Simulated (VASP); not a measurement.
# SH2 in VASP: a series of runs, part 2 of 2

VASP 6.6.1. The steps go on from the part before.

## 5. Single point, HSE06+D3(BJ)

File POSCAR:

```
H2S                                     
1.0
   12.3255669104      0.0000000000      0.0000000000
    0.0000000000     12.8255669104      0.0000000000
    0.0000000000      0.0000000000     13.3255669104
  S               H             
     1     2
Selective dynamics
Direct
     0.5240426748000004    0.5082814983000006    0.4599902109999974   F   F   F
     0.5102518241523043    0.4295442893792950    0.5260118629908058   T   T   T
     0.4639902196553888    0.5735585309224360    0.5168398112876869   T   T   T
```

File INCAR.step1:

```
SYSTEM = H2S
PREC = Accurate
ENCUT = 400
EDIFF = 1E-5
ISMEAR = 0
SIGMA = 0.01
LREAL = .FALSE.
LASPH = .TRUE.
NELM = 100
ALGO = Normal
ISIF = 2
LWAVE = .TRUE.
LCHARG = .FALSE.
NBANDS = 11
ISYM = 0
TIME = 0.4
GGA = PE
```

File INCAR.step2:

```
SYSTEM = H2S
PREC = Accurate
ENCUT = 400
EDIFF = 1E-6
ISMEAR = 0
SIGMA = 0.01
LREAL = .FALSE.
LASPH = .TRUE.
NELM = 100
ALGO = Damped
ISIF = 2
LWAVE = .FALSE.
LCHARG = .FALSE.
GGA = PE
LHFCALC = .TRUE.
HFSCREEN = 0.2
PRECFOCK = Fast
IVDW = 12
VDW_S6 = 1.0
VDW_S8 = 2.31
VDW_A1 = 0.383
VDW_A2 = 5.685
NBANDS = 11
ISYM = 0
TIME = 0.4
ISTART = 1
```

File KPOINTS:

```
regular mesh
0
G
  1 1 1
  0 0 0
```

Potentials or basis: VASP PAW PBE potentials, release 64 (S, H).

Launch:

```bash
$ cat potpaw_PBE.64/S/POTCAR potpaw_PBE.64/H/POTCAR > POTCAR
$ cp INCAR.step1 INCAR
$ mpirun -np 4 vasp_gam > vasp.out
$ cp INCAR.step2 INCAR
$ mpirun -np 4 vasp_gam > vasp.out
```

OUTCAR:

```text
SYSTEM = H2S
   PREC = Accurate
   ENCUT = 400
   EDIFF = 1E-6
   ISMEAR = 0
   LREAL = .FALSE.
   LASPH = .TRUE.
   NELM = 100
   ISIF = 2
   GGA = PE
   LHFCALC = .TRUE.
   HFSCREEN = 0.2
   PRECFOCK = Fast
   IVDW = 12
   ISYM = 0
   ISTART = 1
 IVDW          = 12

 ion  position               nearest neighbor table
   1  0.524  0.508  0.460-   3 1.35   2 1.35
   2  0.510  0.430  0.526-   1 1.35
   3  0.464  0.574  0.517-   1 1.35

IMPORTANT INFORMATION: All symmetrisations will be switched off!
NOSYMM: (Re-)initialisation of all symmetry stuff for point group C_1.

----------------------------------------------------------------------------------------

                                     Primitive cell

  volume of cell :    2106.5374

  direct lattice vectors                    reciprocal lattice vectors
    12.325566910  0.000000000  0.000000000     0.081132171  0.000000000  0.000000000
     0.000000000 12.825566910  0.000000000     0.000000000  0.077969263  0.000000000
     0.000000000  0.000000000 13.325566910     0.000000000  0.000000000  0.075043712

  length of vectors
    12.325566910 12.825566910 13.325566910     0.081132171  0.077969263  0.075043712

  position of ions in fractional coordinates (direct lattice)
     0.524042675  0.508281498  0.459990211
     0.510251824  0.429544289  0.526011863
     0.463990220  0.573558531  0.516839811

  ion indices of the primitive-cell ions
   primitive index   ion index
                 1           1
                 2           2
                 3           3

----------------------------------------------------------------------------------------

 KPOINTS: regular mesh

Automatic generation of k-mesh.
 Grid dimensions read from file:
 generate k-points for:    1    1    1

 Generating k-lattice:

  Cartesian coordinates                     Fractional coordinates (reciprocal lattice)
     0.081132171  0.000000000  0.000000000     1.000000000  0.000000000  0.000000000
     0.000000000  0.077969263  0.000000000     0.000000000  1.000000000  0.000000000
     0.000000000  0.000000000  0.075043712     0.000000000  0.000000000  1.000000000

  Length of vectors
     0.081132171  0.077969263  0.075043712

  Shift w.r.t. Gamma in fractional coordinates (k-lattice)
     0.000000000  0.000000000  0.000000000

 Subroutine IBZKPT returns following result:
 ===========================================

 Found      1 irreducible k-points:

 Following reciprocal coordinates:
            Coordinates               Weight
  0.000000  0.000000  0.000000      1.000000
   k-points           NKPTS =      1   k-points in BZ     NKDIM =      1   number of bands    NBANDS=     12
   number of dos      NEDOS =    301   number of ions     NIONS =      3
   total plane-waves  NPLWV = 604800
   dimension x,y,z NGX =    80 NGY =   84 NGZ =   90
   dimension x,y,z NGXF=   160 NGYF=  168 NGZF=  180
   ions per type =               1   2
   NGX,Y,Z   is equivalent  to a cutoff of  10.79, 10.89, 11.23 a.u.
   NGXF,Y,Z  is equivalent  to a cutoff of  21.58, 21.78, 22.46 a.u.
 SYSTEM =  H2S
   PREC   = accura    normal or accurate (medium, high low for compatibility)
   ISTART =      1    job   : 0-new  1-cont  2-samecut
   ICHARG =      0    charge: 1-file 2-atom 10-const
   ISPIN  =      1    spin polarized calculation?
   LNONCOLLINEAR =      F non collinear calculations
   LSORBIT =      F    spin-orbit coupling
   LASPH  =      T    aspherical Exc in radial PAW
   ENCUT  =  400.0 eV  29.40 Ry    5.42 a.u.  20.10 20.92 21.73*2*pi/ulx,y,z
   NELM   =    100;   NELMIN=  2; NELMDL=  0     # of ELM steps
   EDIFF  = 0.1E-05   stopping-criterion for ELM
   LREAL  =      F    real-space projection
   EDIFFG = 0.1E-04   stopping-criterion for IOM
   NSW    =      0    number of steps for IOM
   IBRION =     -1    ionic relax: 0-MD 1-quasi-New 2-CG
   NFREE  =      0    steps in history (QN), initial steepest desc. (CG)
   ISIF   =      2    stress and relaxation
   ISYM   =      0    0-nonsym 1-usesym 2-fastsym
   POTIM  = 0.5000    time-step for ionic-motion
   TEBEG  =    0.0;   TEEND  =   0.0 temperature during run
   PSTRESS=    0.0 pullay stress
   NELECT =       8.0000    total number of electrons
   NUPDOWN=      -1.0000    fix difference up-down
   EMIN   =  10.00;   EMAX   =-10.00  energy-range for DOS
   EFERMI =   0.00;   METHOD = LEGACY
   ISMEAR =     0;   SIGMA  =   0.01  broadening in eV -4-tet -1-fermi 0-gaus
   EFERMI_NEDOS =   21; number of points for ismear=-14 and -15
   IALGO  =     53    algorithm
   IMIX   =      4    mixing-type and parameters
     AMIX     =   0.40;   BMIX     =  1.00
     AMIX_MAG =   1.60;   BMIX_MAG =  1.00
  volume/ion in A,a.u.               =     702.18      4738.54
  Fermi-wavevector in a.u.,A,eV,Ry     =   0.255416  0.482667  0.887609  0.065237
  Thomas-Fermi vector in A             =   1.077651
   LORBIT       =      0    0 simple, 1 ext, 2 COOP (PROOUT), +10 PAW based schemes
   GGA     = PE    functional components
   LHFCALC =     T    Hartree Fock is set to
   PRECFOCK=fast      Normal, Fast or Accurate (Low or Medium for compatibility)
   ENCUT4O =  -1.0   cutoff for four orbital integrals eV
   NKREDX  =     1    reduce k-point grid by
   NKREDY  =     1    reduce k-point grid by
   NKREDZ  =     1    reduce k-point grid by
   AEXX    =    0.2500 exact exchange contribution
   HFSCREEN=    0.2000 screening length (either q_TF or 0.3 A-1)
   HFSCREENC=   0.2000 screening length for correlation (either q_TF or 0.3 A-1)
   ENCUTFOCK=  -1.0 apply spherical cutoff to Coloumb kernel
   IVDW    =    12    specifies the selected vdW correction
   LEPSILON=     F    determine dielectric tensor
   LRPA    =     F    only Hartree local field effects (RPA)
 non-spin polarized calculation
 Gauss-broadening in eV      SIGMA  =   0.01
  energy-cutoff  :      400.00
  volume of cell :     2106.54
 maximum number of plane-waves:     19124
  NGX = 42; NGY = 48; NGZ = 48
   NGX = 41   NGY = 41   NGZ = 43

 number of electron       7.9999999 magnetization

 Free energy of the ion-electron system (eV)
  ---------------------------------------------------
  ext. energy  EPLUGINS =         0.00000000
  ---------------------------------------------------
  free energy    TOTEN  =       -13.49089953 eV

  energy without entropy =      -13.49089953  energy(sigma->0) =      -13.49089953

 E-fermi :  -6.9683     XC(G=0):  -0.3507

 val. band max:       -7.0581594368   @ k =   0.0000   0.0000   0.0000
 cond. band min:      -0.5653657161   @ k =   0.0000   0.0000   0.0000
 fundamental gap:      6.4927937206
 Fermi energy:        -6.9682976264

 k-point     1 :       0.0000    0.0000    0.0000
  band No.  band energies     occupation
      1     -20.2903      2.00000
      2     -11.8715      2.00000
      3      -9.9575      2.00000
      4      -7.0582      2.00000
      5      -0.5654      0.00000
      6       0.0123      0.00000
      7       0.3784      0.00000
      8       0.6671      0.00000
      9       0.6820      0.00000
     10       0.8160      0.00000
     11       0.8273      0.00000
     12       0.8847      0.00000

------------------------ aborting loop because EDIFF is reached ----------------------------------------

 Edisp (eV)   -0.01246

 E8    (eV) :    -0.0060

  FORCE on cell =-STRESS in cart. coord.  units (eV):
  Direction    XX          YY          ZZ          XY          YZ          ZX
  --------------------------------------------------------------------------------------
  -------------------------------------------------------------------------------------
  Total      -0.27574    -0.47916    -0.44103     0.08799     0.05780     0.17303
  in kB      -0.20972    -0.36443    -0.33544     0.06693     0.04396     0.13160
  external pressure =       -0.30 kB  Pullay stress =        0.00 kB

 VOLUME and BASIS-vectors are now :
 -----------------------------------------------------------------------------
  energy-cutoff  :      400.00
  volume of cell :     2106.54
      direct lattice vectors                 reciprocal lattice vectors
    12.325566910  0.000000000  0.000000000     0.081132171  0.000000000  0.000000000
     0.000000000 12.825566910  0.000000000     0.000000000  0.077969263  0.000000000
     0.000000000  0.000000000 13.325566910     0.000000000  0.000000000  0.075043712

 POSITION                                       TOTAL-FORCE (eV/Angst)
 -----------------------------------------------------------------------------------
      6.45912      6.51900      6.12963        -0.220382     -0.045625      0.402321
      6.28914      5.50915      7.00941         0.044655      0.219027     -0.227977
      5.71894      7.35621      6.88718         0.175727     -0.173402     -0.174344
 -----------------------------------------------------------------------------------
    total drift:                               -0.008360      0.007011      0.002039

  FREE ENERGIE OF THE ION-ELECTRON SYSTEM (eV)
  ---------------------------------------------------
  free  energy   TOTEN  =       -13.5033610025 eV

  energy  without entropy=      -13.5033610025  energy(sigma->0) =      -13.50336100
```

Wall time 90 s (4 MPI ranks of Intel Xeon Platinum 8375C at 2.90GHz (Ice Lake), shared host); peak memory 0.54 GiB.

What came out:

```yaml
Free_energy: -13.5034 eV
Largest_force: 0.461 eV/Å
Gap_between_the_frontier_levels: 6.49 eV
Dispersion_energy_per_atom: -0.004 eV
```

Forces on the atoms (eV/Å):
```
S   -0.220 -0.046  0.402
H    0.045  0.219 -0.228
H    0.176 -0.173 -0.174
```

Levels at points of the mesh, in eV from the valence-band top:
| k point | band 1 | band 2 | band 3 | band 4 | band 5 | band 6 | band 7 | band 8 |
| --- | --- | --- | --- | --- | --- | --- | --- | --- |
| (0.00, 0.00, 0.00) | -13.23 | -4.81 | -2.90 | 0.00 | 6.49 | 7.07 | 7.44 | 7.73 |

Caveat: the PAW data sets were made with another functional, which shifts forces and pressure a little.

## 6. Overview

```csv
level,cutoff (eV),grid for exact exchange (PRECFOCK),screening parameter,gap on the mesh (eV),largest force (eV/Å)
PBE+D4,400,-,-,5.37,0.01
PBE+D3(BJ),520,-,-,5.37,0.05
HSE06+D3(BJ),400,Fast,0.2 1/A,6.49,0.46
```

Alike in all rows: task single point; potentials or basis VASP PAW PBE potentials, release 64 (S, H); no spin polarisation; cell as given; k mesh 1 × 1 × 1; smearing gaussian 0.01 eV.

Without relaxation the gap runs from 5.37 eV (PBE+D4) to 6.49 eV (HSE06+D3(BJ)).

Caveats: the PAW data sets were made with another functional, which shifts forces and pressure a little (some runs).

Total energies depend on the potentials used, so only differences within one code and one set of settings carry meaning.

In VASP's log, the TOTEN of an electronic step leaves out the dispersion correction, which the final TOTEN includes.
